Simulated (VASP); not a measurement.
The system is Zr.

```
Zr
1.0
     4.78002    0.00000    0.00000
     0.00000    4.78002    0.00000
     0.00000    0.00000    4.78002
Zr
4
Direct
  0.03000 0.03000 0.03000
  0.47000 0.97000 0.53000
  0.53000 0.47000 0.97000
  0.97000 0.53000 0.47000
```

* Program: VASP 6.6.1
* Task: relaxation of cell and atoms
* Functional: PBE
* Potentials or basis: VASP PAW PBE potentials, release 64 (Zr_sv)
* Cutoff: 600 eV
* k mesh: 4 × 4 × 4
* Occupations: gaussian, width 0.1 eV
* Spin: no spin polarisation

At the start: pressure -9.6 GPa; volume 27.30 Å³/atom.

Q: How do energy, volume and symmetry change on relaxing?

A: Over 8 steps the energy falls by 296.7 meV/atom and the volume is 23.19 Å³/atom (-15.1 %); space group P2_13 (No. 198, to 0.1 Å) before, Fm-3m (No. 225, to 0.1 Å).

The path:
```tsv
step	energy change (eV)	largest force (eV/Å)	pressure (GPa)	volume (Å³)
1	0.0000	1.0736	-9.59	109.22
2	-0.5023	1.2501	9.99	85.36
3	-0.6617	1.2744	1.69	92.27
4	-0.9450	0.8876	1.89	91.69
5	-1.1591	0.2291	2.09	90.80
6	-1.1707	0.0224	2.35	90.53
7	-1.1483	0.0065	-3.32	96.33
8	-1.1867	0.0102	-0.03	92.76
```

Final structure:
```
Zr
1.0
     4.52677    0.00000    0.00000
     0.00000    4.52677    0.00000
     0.00000    0.00000    4.52677
Zr
4
Direct
  0.00021 0.00021 0.00021
  0.49979 0.99979 0.50021
  0.50021 0.49979 0.99979
  0.99979 0.50021 0.49979
```

Caveat: the volume moved by over 15 % at a fixed basis, so the end points are rough; the highest band isn't always empty, so the run may have too few bands.

The PBE cell relaxation behind this (4 atoms in its input) took 4.5 min on one MPI rank of Intel Xeon Platinum 8488C (Sapphire Rapids). Command: `mpirun -np 1 vasp_std > vasp.out`. The host was shared, so the time is rough.

Checking the settings:

The output of the VASP run above holds a warning:

```
Your highest band is occupied at some k-points! Unless you are
performing a calculation for an insulator or semiconductor, without
unoccupied bands, you have included TOO FEW BANDS!! Please increase
the parameter NBANDS in file INCAR to ensure that the highest band
is unoccupied at all k-points. It is always recommended to include
a few unoccupied bands to accelerate the convergence of
molecular-dynamics runs (even for insulators or semiconductors),
since the presence of unoccupied bands improves wavefunction
prediction and helps to suppress 'band-crossings'.
```

With 28 bands the highest one wasn't always empty. A run without an empty band can't tell whether further states should be occupied, and if they should, its results are off.

So the calculation was run again with this line in the INCAR, all else as before:

```
NBANDS = 40
```

The warning no longer appears.

|  | first run | second run |
| --- | --- | --- |
| relaxed volume per atom (Å³) | 23.19 | 23.19 |
| relaxed length of the first cell vector (Å) | 4.527 | 4.527 |

Here the values hardly move, which could only be known by checking.

Both runs used VASP 6.6.1, the later one in a build with local bug fixes. The second took 275 s on one core of an Intel Xeon Platinum 8259CL, on a shared host.
